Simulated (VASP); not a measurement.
MgO:

```
Mg O
1.0
     0.00000    2.13515    2.13515
     2.13515    0.00000    2.13515
     2.13515    2.13515    0.00000
Mg O
1 1
Direct
  0.00000 0.00000 0.00000
  0.52049 0.52049 0.47951
```

This cell differs from its parent crystal: all O atoms moved +0.087 Å, as atom 2 along Cartesian [0 0 1].

Base run:

| Quantity | Value |
| --- | --- |
| Program | VASP 6.6.1 |
| Functional | LDA |
| Potentials or basis | VASP PAW LDA potentials, release 64 (Mg_sv, O) |
| Cutoff | 600 eV |
| k mesh | 10 × 10 × 10 |
| Occupations | gaussian, width 0.05 eV |
| Spin | no spin polarisation |

Its results: band gap on the k mesh 4.29 eV, direct; pressure -10.8 GPa; largest force 0.385 eV/Å.

Problem. The run is repeated on the same cell with these changes: potentials or basis from VASP PAW LDA potentials, release 64 (Mg_sv, O) to VASP PAW LDA potentials, release 64 (Mg, O); cutoff from 600 eV to 520 eV; further incar settings from ALGO = Normal; EDIFF = 1e-06; NBANDS = 15 to ALGO = Normal; EDIFF = 1e-07; NBANDS = 11; valence electrons from 16 to 8. What comes out?

Solution. Band gap on the k mesh 4.26 eV, direct; pressure -12.6 GPa; largest force 0.378 eV/Å.

Caveats: the cutoff is under 1.25 times the usual one of these potentials, so pressure, stress and relaxed cells hold a basis-set (Pulay) error (some runs).


Checking the settings:

A setting needs another look in one of the VASP runs behind these results (MgO, LDA, 10×10×10 mesh, Mg_sv). ENCUT = 600 eV leaves little margin over the default cutoff (ENMAX) of the Mg_sv potential. An incomplete basis shows most in the stress, where it acts as a false pressure (Pulay stress), and so also in a relaxed cell. The usual choice for stresses is about 1.3 times the largest ENMAX.

So the calculation was run again with this line in the INCAR, and nothing else changed:

```
ENCUT = 650
```

|  | first run | second run |
| --- | --- | --- |
| pressure (GPa) | -10.79 | -11.13 |
| gap on the k mesh (eV) | 4.29 | 4.29 |
| largest force on an atom (eV/Å) | 0.385 | 0.384 |

With the change the pressure falls by 0.34 GPa. As far as this setting goes, the second run's values are the better ones. The other settings and the input cell are as before, and weren't tested.

Both runs used VASP 6.6.1, the later one in a build with local bug fixes that don't change this comparison. The second took 14 s on one core of an Intel Xeon 6975P-C, on a shared host.

Command line of the runs: `mpirun -np 1 vasp_std > vasp.out`
